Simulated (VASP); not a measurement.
# Si3C (P6/mmm) in VASP: notebook

The runs below take Si3C through single point, relaxation of cell and atoms, with PBE.

Program: VASP 6.6.1. These are calculated values, not measurements. Logs are shortened: lines on timing, memory, paths and dates and some standing lists are left out, and cuts for length are marked.

## Step 1: The cell of the first run

Symmetry: P6/mmm, No. 191, hexagonal system. The conventional cell has a = 2.581 Å, b = 2.581 Å, c = 8.864 Å, α = 90.00°, β = 90.00°, γ = 120.00°. Si (site symmetry 6mm) has 1 C at 1.86 Å within 2.5 Å. Si (site symmetry 6/mmm) has 8 Si at 2.57 to 2.58 Å within 3.4 Å. C (site symmetry 6/mmm) has 2 Si at 1.86 Å within 2.5 Å.

## Step 2: Single point, PBE

Input file INCAR:

```
SYSTEM = Si3C
ALGO     = Normal         ! electronic algorithm
EDIFF    = 1E-6           ! SCF threshold, eV
ENCUT    = 520            ! plane-wave cutoff, eV
GGA      = PE             ! functional
ISIF     = 2              ! what is computed and relaxed
ISMEAR   = 0              ! smearing method
LASPH    = .TRUE.         ! aspherical terms in the spheres
LCHARG   = .TRUE.         ! write CHGCAR
LELF     = .TRUE.         ! ELF
LREAL    = .FALSE.        ! projectors in reciprocal space
LVHAR    = .TRUE.       
LWAVE    = .FALSE.        ! write WAVECAR
NBANDS   = 16             ! bands
NELM     = 100            ! most SCF steps
PREC     = Accurate       ! precision mode
SIGMA    = 0.1            ! smearing width, eV
```

Input file KPOINTS:

```
k-points
0
G
  6 6 2
  0 0 0
```

Input file POSCAR:

```
Si3C
1.0
    2.5812866265      0.0000000028      0.0000000000
   -1.2906433157      2.2354597916      0.0000000000
    0.0000000000      0.0000000000      8.8644206721
Si C
3 1
Direct
    0.0000000000      0.0000000000      0.7099565058
    0.0000000000      0.0000000000      0.0000000000
    0.0000000000      0.0000000000      0.2900434942
    0.0000000000      0.0000000000      0.5000000000
```

Potentials or basis: VASP PAW PBE potentials, release 64 (Si, C).

The run is started by

```sh
cat potpaw_PBE.64/Si/POTCAR potpaw_PBE.64/C/POTCAR > POTCAR
mpirun -np 1 vasp_std > vasp.out
```

OUTCAR:

```text
SYSTEM = Si3C
   EDIFF = 1E-6
   ENCUT = 520
   GGA = PE
   ISIF = 2
   ISMEAR = 0
   LASPH = .TRUE.
   LREAL = .FALSE.
   NELM = 100
   PREC = Accurate

 ion  position               nearest neighbor table
   1  0.000  0.000  0.710-   4 1.86   2 2.57
   2  0.000  0.000  0.000-   1 2.57   3 2.57
   3  0.000  0.000  0.290-   4 1.86   2 2.57
   4  0.000  0.000  0.500-   1 1.86   3 1.86

  LATTYP: Found a hexagonal cell.
 ALAT       =     2.5812866265
 C/A-ratio  =     3.4341094015

  Lattice vectors:

 A1 = (   2.5812866265,   0.0000000028,   0.0000000000)
 A2 = (  -1.2906433157,   2.2354597916,   0.0000000000)
 A3 = (   0.0000000000,   0.0000000000,   8.8644206721)

Analysis of symmetry for initial positions (statically):
=====================================================================
 Subroutine PRICEL returns:
 Original cell was already a primitive cell.

 Routine SETGRP: Setting up the symmetry group for a
 hexagonal supercell.

 Subroutine GETGRP returns: Found 24 space group operations
 (whereof 24 operations were pure point group operations)
 out of a pool of 24 trial point group operations.

The static configuration has the point symmetry D_6h.

Analysis of symmetry for dynamics (positions and initial velocities):
=====================================================================
 Subroutine PRICEL returns:
 Original cell was already a primitive cell.

 Routine SETGRP: Setting up the symmetry group for a
 hexagonal supercell.

 Subroutine GETGRP returns: Found 24 space group operations
 (whereof 24 operations were pure point group operations)
 out of a pool of 24 trial point group operations.

The dynamic configuration has the point symmetry D_6h.

 Subroutine INISYM returns: Found 24 space group operations
 (whereof 24 operations are pure point group operations),
 and found     1 'primitive' translations

----------------------------------------------------------------------------------------

                                     Primitive cell

  volume of cell :      51.1509

  direct lattice vectors                    reciprocal lattice vectors
     2.581286626  0.000000003  0.000000000     0.387403704  0.223667633  0.000000000
    -1.290643316  2.235459792  0.000000000    -0.000000000  0.447335265  0.000000000
     0.000000000  0.000000000  8.864420672     0.000000000  0.000000000  0.112810531

  length of vectors
     2.581286626  2.581286627  8.864420672     0.447335265  0.447335265  0.112810531

  position of ions in fractional coordinates (direct lattice)
     0.000000000  0.000000000  0.709956506
     0.000000000  0.000000000  0.000000000
     0.000000000  0.000000000  0.290043494
     0.000000000  0.000000000  0.500000000

  ion indices of the primitive-cell ions
   primitive index   ion index
                 1           1
                 2           2
                 3           3
                 4           4

----------------------------------------------------------------------------------------

 KPOINTS: k-points

Automatic generation of k-mesh.
 Grid dimensions read from file:
 generate k-points for:    6    6    2

 Generating k-lattice:

  Cartesian coordinates                     Fractional coordinates (reciprocal lattice)
     0.064567284  0.037277939  0.000000000     0.166666667  0.000000000  0.000000000
    -0.000000000  0.074555878  0.000000000     0.000000000  0.166666667  0.000000000
     0.000000000  0.000000000  0.056405265     0.000000000  0.000000000  0.500000000

  Length of vectors
     0.074555878  0.074555878  0.056405265

  Shift w.r.t. Gamma in fractional coordinates (k-lattice)
     0.000000000  0.000000000  0.000000000

 Subroutine IBZKPT returns following result:
 ===========================================

 Found     14 irreducible k-points:

 Following reciprocal coordinates:
            Coordinates               Weight
  0.000000  0.000000  0.000000      1.000000
  0.166667  0.000000  0.000000      6.000000
  0.333333  0.000000  0.000000      6.000000
  0.500000  0.000000  0.000000      3.000000
  0.166667  0.166667  0.000000      6.000000
  0.333333  0.166667  0.000000     12.000000
  0.333333  0.333333  0.000000      2.000000
  0.000000  0.000000  0.500000      1.000000
  0.166667  0.000000  0.500000      6.000000
  0.333333  0.000000  0.500000      6.000000
  0.500000  0.000000  0.500000      3.000000
  0.166667  0.166667  0.500000      6.000000
  0.333333  0.166667  0.500000     12.000000
  0.333333  0.333333  0.500000      2.000000
   k-points           NKPTS =     14   k-points in BZ     NKDIM =     14   number of bands    NBANDS=     16
   number of dos      NEDOS =    301   number of ions     NIONS =      4
   total plane-waves  NPLWV =  28000
   dimension x,y,z NGX =    20 NGY =   20 NGZ =   70
   dimension x,y,z NGXF=    40 NGYF=   40 NGZF=  140
   ions per type =               3   1
   NGX,Y,Z   is equivalent  to a cutoff of  12.88, 12.88, 13.13 a.u.
[... 37 lines left out ...]
   LHFCALC =     F    Hartree Fock is set to
   AEXX    =    0.0000 exact exchange contribution
   IVDW    =     0    specifies the selected vdW correction
   LEPSILON=     F    determine dielectric tensor
   LRPA    =     F    only Hartree local field effects (RPA)
 non-spin polarized calculation
 Gauss-broadening in eV      SIGMA  =   0.10
  energy-cutoff  :      520.00
  volume of cell :       51.15
 maximum number of plane-waves:      1392
 NGX is ok and might be reduce to    20
   NGX =  9   NGY =  9   NGZ = 33

 number of electron      16.0000001 magnetization

 Free energy of the ion-electron system (eV)
  ---------------------------------------------------
  ext. energy  EPLUGINS =         0.00000000
  ---------------------------------------------------
  free energy    TOTEN  =       -21.65843563 eV

  energy without entropy =      -21.65615673  energy(sigma->0) =      -21.65729618

 E-fermi :   9.1481     XC(G=0): -11.2411

 val. band max:        8.9565314739   @ k =   0.1667   0.1667   0.0000
 cond. band min:       9.1772896281   @ k =   0.5000   0.0000   0.5000
 fundamental gap:      0.2207581541
 Fermi energy:         9.1481370156

 k-point     1 :       0.0000    0.0000    0.0000
  band No.  band energies     occupation
      1      -6.0218      2.00000
      2      -3.8907      2.00000
      3      -3.8008      2.00000
      4       0.6960      2.00000
      5       1.9735      2.00000
      6       8.3420      2.00000
[... 8 lines left out ...]
     15      21.5074      0.00000
     16      22.0522      0.00000

 k-point     2 :       0.1667    0.0000    0.0000
  band No.  band energies     occupation
      1      -5.3057      2.00000
      2      -3.1208      2.00000
      3      -3.0193      2.00000
      4       1.4098      2.00000
      5       2.6397      2.00000
      6       8.7189      2.00000
[... 8 lines left out ...]
     15      18.7801      0.00000
     16      20.0011      0.00000

 k-point     3 :       0.3333    0.0000    0.0000
  band No.  band energies     occupation
      1      -3.2723      2.00000
      2      -0.8469      2.00000
      3      -0.7245      2.00000
      4       3.3100      2.00000
      5       4.4145      2.00000
      6       6.1555      2.00000
[... 8 lines left out ...]
     15      16.7768      0.00000
     16      18.1781      0.00000

 k-point     4 :       0.5000    0.0000    0.0000
  band No.  band energies     occupation
      1      -1.2120      2.00000
      2       2.0558      2.00000
      3       2.2845      2.00000
      4       2.6809      2.00000
      5       3.6487      2.00000
      6       3.7611      2.00000
[... 8 lines left out ...]
     15      16.1061      0.00000
     16      18.2578      0.00000
[... 134 lines left out ...]
 k-point    12 :       0.1667    0.1667    0.5000
  band No.  band energies     occupation
      1      -3.8604      2.00000
      2      -2.3538      2.00000
      3      -0.0333      2.00000
      4       1.0054      2.00000
      5       5.8376      2.00000
      6       7.1467      2.00000
[... 8 lines left out ...]
     15      17.2015      0.00000
     16      17.7026      0.00000

 k-point    13 :       0.3333    0.1667    0.5000
  band No.  band energies     occupation
      1      -1.5405      2.00000
      2       0.7249      2.00000
      3       2.7710      2.00000
      4       3.0515      2.00000
      5       4.9635      2.00000
      6       5.3669      2.00000
[... 8 lines left out ...]
     15      15.8932      0.00000
     16      16.0913      0.00000

 k-point    14 :       0.3333    0.3333    0.5000
  band No.  band energies     occupation
      1      -0.3277      2.00000
      2       3.4441      2.00000
      3       4.4686      2.00000
      4       4.4686      2.00000
      5       4.9880      2.00000
      6       4.9880      2.00000
[... 8 lines left out ...]
     15      15.7780      0.00000
     16      15.7780      0.00000

------------------------ aborting loop because EDIFF is reached ----------------------------------------

  FORCE on cell =-STRESS in cart. coord.  units (eV):
  Direction    XX          YY          ZZ          XY          YZ          ZX
  --------------------------------------------------------------------------------------
  -------------------------------------------------------------------------------------
  Total        0.0248297      0.0248297      0.0264837     -0.0000000      0.0000000     -0.0000000
  in kB        0.7777305      0.7777305      0.8295361     -0.0000000      0.0000000     -0.0000000
  external PRESSURE =       0.7949990 kB  Pullay stress =       0.0000000 kB

 VOLUME and BASIS-vectors are now :
 -----------------------------------------------------------------------------
  energy-cutoff  :      520.00
  volume of cell :       51.15
      direct lattice vectors                 reciprocal lattice vectors
     2.581286626  0.000000003  0.000000000     0.387403704  0.223667633  0.000000000
    -1.290643316  2.235459792  0.000000000    -0.000000000  0.447335265  0.000000000
     0.000000000  0.000000000  8.864420672     0.000000000  0.000000000  0.112810531

 POSITION                                       TOTAL-FORCE (eV/Angst)
 -----------------------------------------------------------------------------------
      0.00000      0.00000      6.29335         0.000000     -0.000000      0.018387
      0.00000      0.00000      0.00000        -0.000000      0.000000      0.000000
      0.00000      0.00000      2.57107         0.000000      0.000000     -0.018387
      0.00000      0.00000      4.43221        -0.000000      0.000000      0.000000
 -----------------------------------------------------------------------------------
    total drift:                               -0.000000      0.000000      0.000000

  FREE ENERGIE OF THE ION-ELECTRON SYSTEM (eV)
  ---------------------------------------------------
  free  energy   TOTEN  =       -21.6584356346 eV

  energy  without entropy=      -21.6561567348  energy(sigma->0) =      -21.65729618
```

It took 8.4 s on 1 thread of Intel Xeon 6975P-C (Granite Rapids), shared host; peak memory 0.16 GiB.

Results:

* Free energy: -21.6584 eV
* Pressure: 0.1 GPa
* Largest force: 0.018 eV/Å
* Band gap on the k mesh: zero (band 8 reaches 12.87 eV, above the bottom of band 9 at 6.03 eV)

Forces in eV/Å, atoms in the order of the input:
```
Si   0.000  0.000  0.018
Si   0.000  0.000  0.000
Si   0.000  0.000 -0.018
C    0.000  0.000  0.000
```

Caveat: the k points lie up to 0.47 Å⁻¹ apart.

## Step 3: Single point, PBE

This run uses another cell than the first one, of 14.60 Å³/atom, 1.142 times its volume.

Input file INCAR:

```
PREC = Accurate ; ENCUT = 520
EDIFF = 1E-7 ; ISMEAR = 0
SIGMA = 0.1 ; LREAL = F
LASPH = T ; NELM = 100
ALGO = Normal ; ISIF = 2
LWAVE = F ; LCHARG = T
GGA = PE ; LELF = T
LVHAR = T ; NBANDS = 16
```

Input file KPOINTS:

```
Automatic mesh
0
Gamma
  6 6 2
```

Input file POSCAR:

```
Si3C
1.0
    2.6184768300      0.0000000000      0.0000000000
   -1.3092384200      2.2676674600      0.0000000000
    0.0000000000      0.0000000000      9.8356078500
Si C
3 1
Direct
    0.0000000000      0.0000000000      0.7500000000
    0.0000000000      0.0000000000      0.0000000000
    0.0000000000      0.0000000000      0.2500000000
    0.0000000000      0.0000000000      0.5000000000
```

Potentials or basis: VASP PAW PBE potentials, release 64 (Si, C).

The run is started by

```sh
cat potpaw_PBE.64/Si/POTCAR potpaw_PBE.64/C/POTCAR > POTCAR
mpirun -np 1 vasp_std > vasp.out
```

Wall time 11 s (1 thread of Intel Xeon 6975P-C (Granite Rapids), shared host); peak memory 0.16 GiB.

Results (log left out):

- Free energy: -19.7005 eV
- Pressure: -9.6 GPa
- Largest force: 1.969 eV/Å
- Band gap on the k mesh: zero (band 8 reaches 11.83 eV, above the bottom of band 9 at 5.29 eV)

Forces on the atoms (eV/Å):
```
Si   0.000  0.000 -1.969
Si   0.000  0.000  0.000
Si   0.000  0.000  1.969
C    0.000  0.000  0.000
```

Stress tensor (GPa, compression positive):
```
-11.99   0.00   0.00
  0.00 -11.99   0.00
  0.00   0.00  -4.84
```

Levels at points of the mesh, in eV from the Fermi level:
```tsv
k point	band 6	band 7	band 8	band 9	band 10	band 11
(0.00, 0.00, 0.00)	-1.20	-0.79	4.21	4.21	6.41	8.86
(0.50, 0.00, 0.00)	-4.40	-2.65	-2.42	-1.99	2.50	2.60
(0.00, 0.00, 0.50)	-4.07	2.18	4.00	4.21	4.21	10.52
(0.50, 0.00, 0.50)	-3.99	-3.84	-2.92	0.24	0.47	2.61
```

Caveat: the k points lie up to 0.46 Å⁻¹ apart; forces of over 1 eV/Å act on the atoms, so gaps and moduli don't describe the material at rest.

## Step 4: Relaxation of cell and atoms, PBE

This run uses another cell than the first one, of 14.60 Å³/atom, 1.142 times its volume.

Input file INCAR:

```
SYSTEM = Si3C
ALGO     = Normal         ! electronic algorithm
EDIFF    = 1E-6           ! SCF threshold, eV
EDIFFG   = -0.04          ! ionic threshold
ENCUT    = 600            ! plane-wave cutoff, eV
GGA      = PE             ! functional
IBRION   = 2              ! ionic algorithm
ISIF     = 3              ! what is computed and relaxed
ISMEAR   = 0              ! smearing method
LASPH    = .TRUE.         ! aspherical terms in the spheres
LCHARG   = .FALSE.        ! write CHGCAR
LREAL    = .FALSE.        ! projectors in reciprocal space
LWAVE    = .FALSE.        ! write WAVECAR
NELM     = 60             ! most SCF steps
NSW      = 90             ! ionic steps
PREC     = Accurate       ! precision mode
SIGMA    = 0.1            ! smearing width, eV
```

Input file KPOINTS:

```
k-points
0
G
  6 6 2
  0 0 0
```

POSCAR is that of step 3.

The run is started by

```sh
cat potpaw_PBE.64/Si/POTCAR potpaw_PBE.64/C/POTCAR > POTCAR
mpirun -np 1 vasp_std > vasp.out
```

Wall time 1.7 min (1 thread of Intel Xeon 6975P-C (Granite Rapids), shared host); peak memory 0.19 GiB.

Results (log left out):

| Item | Value |
| --- | --- |
| Free energy | -21.6615 eV |
| Relaxed volume | 12.78 Å³/atom |
| Relaxed cell | a = 2.580 Å, b = 2.580 Å, c = 8.867 Å, α = 90.00°, β = 90.00°, γ = 120.00° |
| Space group after relaxing (to 0.05 Å) | P6/mmm (No. 191) |
| Energy gained by relaxing | 491.7 meV/atom |
| Ionic steps | 15 |
| Pressure after relaxing | 0.0 GPa |
| Largest force after relaxing | 0.016 eV/Å |

Forces in eV/Å, atoms in the order of the input:
```
Si   0.000  0.000 -0.016
Si   0.000  0.000  0.000
Si   0.000  0.000  0.016
C    0.000  0.000  0.000
```

Stress tensor (GPa, compression positive):
```
 0.24  0.00  0.00
 0.00  0.24  0.00
 0.00  0.00 -0.35
```

Step by step:
```
step  energy change (eV)  largest force (eV/Å)  pressure (GPa)  volume (Å³)
   1              0.0000                1.9716          -10.59        58.40
   2             -0.6103                1.7876            1.25        50.61
   3             -0.6241                1.7224            4.92        49.22
   4             -1.2051                1.8537            8.64        47.22
   5              4.1467               17.9586          101.01        41.12
   6             -1.1751                2.1715           10.55        46.68
   7             -1.3332                1.7118           31.14        43.91
   8             -1.4744                1.5260           16.03        45.51
   9             -1.5061                0.2847           25.24        44.40
  10             -1.5458                0.8219           20.25        44.94
  11             -1.7450                1.7499           13.77        48.02
  12             -1.7805                0.9060           14.80        47.16
  13             -1.9648                0.0622            0.62        50.83
  14             -1.9649                0.0802            0.36        50.91
  15             -1.9667                0.0156            0.05        51.12
```

Final structure:
```cif
data_structure
_symmetry_space_group_name_H-M 'P 1'
_symmetry_Int_Tables_number 1
_cell_length_a 2.5800
_cell_length_b 2.5800
_cell_length_c 8.8671
_cell_angle_alpha 90.000
_cell_angle_beta 90.000
_cell_angle_gamma 120.000
_cell_volume 51.12
loop_
_atom_site_label
_atom_site_type_symbol
_atom_site_fract_x
_atom_site_fract_y
_atom_site_fract_z
_atom_site_occupancy
Si1 Si 0.00000 0.00000 0.71008 1
Si2 Si 0.00000 0.00000 0.00000 1
Si3 Si 0.00000 0.00000 0.28992 1
C1 C 0.00000 0.00000 0.50000 1
```

Levels at points of the mesh, in eV from the Fermi level:
```tsv
k point	band 4	band 5	band 6	band 7	band 8	band 9	band 10	band 11	band 12
(0.00, 0.00, 0.00)	-8.47	-7.18	-0.81	1.53	3.74	3.74	8.93	11.74	12.09
(0.50, 0.00, 0.00)	-6.47	-5.50	-5.39	-2.76	-1.62	-1.55	1.68	2.65	3.65
(0.00, 0.00, 0.50)	-10.26	-4.82	-3.37	3.74	3.74	4.08	6.59	11.54	11.54
(0.50, 0.00, 0.50)	-6.46	-5.40	-4.23	-4.20	-2.51	0.03	1.68	2.34	4.39
```

Caveat: the k points lie up to 0.47 Å⁻¹ apart in the final cell; the bands computed are all filled at some k points, so no gap is given.

## Step 5: Summary

```csv
task,cell,cutoff (eV),gap on the mesh (eV),pressure (GPa),largest force (eV/Å)
single point,"a = 2.581, b = 2.581, c = 8.864 Å, angles 90.0, 90.0, 120.0°, 4 atoms",520,none,0.1,0.02
single point,"a = 2.618, b = 2.618, c = 9.836 Å, angles 90.0, 90.0, 120.0°, 4 atoms",520,none,-9.6,1.97
relaxation of cell and atoms,"relaxed from a = 2.618, b = 2.618, c = 9.836 Å, angles 90.0, 90.0, 120.0°, 4 atoms",600,-,0.0,0.02
```

Alike in all rows: level PBE; potentials or basis VASP PAW PBE potentials, release 64 (Si, C); no spin polarisation; k mesh 6 × 6 × 2; smearing gaussian 0.1 eV.

Caveats: all runs use coarse meshes; forces of over 1 eV/Å act on the atoms, so gaps and moduli don't describe the material at rest (some runs); the bands computed are all filled at some k points, so no gap is given (some runs).

Absolute energies hang on the potentials; compare differences alone.

The «fundamental gap» in VASP's log is the distance between the sampled levels on either side of the Fermi energy, which even a metal has on a finite mesh.

A second look at the settings:

The output of one of the VASP runs behind these results (Si3C, PBE, 6×6×2 mesh) holds a warning:

```
Your highest band is occupied at some k-points! Unless you are
performing a calculation for an insulator or semiconductor, without
unoccupied bands, you have included TOO FEW BANDS!! Please increase
the parameter NBANDS in file INCAR to ensure that the highest band
is unoccupied at all k-points. It is always recommended to include
a few unoccupied bands to accelerate the convergence of
molecular-dynamics runs (even for insulators or semiconductors),
since the presence of unoccupied bands improves wavefunction
prediction and helps to suppress 'band-crossings'.
```

With 12 bands the highest one wasn't always empty. A run without an empty band can't tell whether further states should be occupied, and if they should, its results are off.

So the calculation was run again with this line in the INCAR, and nothing else changed:

```
NBANDS = 18
```

The warning no longer appears.

|  | first run | second run |
| --- | --- | --- |
| energy per atom, σ → 0 (eV) | -5.4151 | -5.4151 |
| relaxed volume per atom (Å³) | 12.78 | 12.77 |
| relaxed length of the first cell vector (Å) | 2.580 | 2.580 |
| relaxed length of the third cell vector (Å) | 8.867 | 8.865 |

Here the values hardly move, which could only be known by checking.

Both runs used VASP 6.6.1, the later one in a build with local bug fixes. The second took 168 s on one core of an Intel Xeon Platinum 8375C, on a shared host.
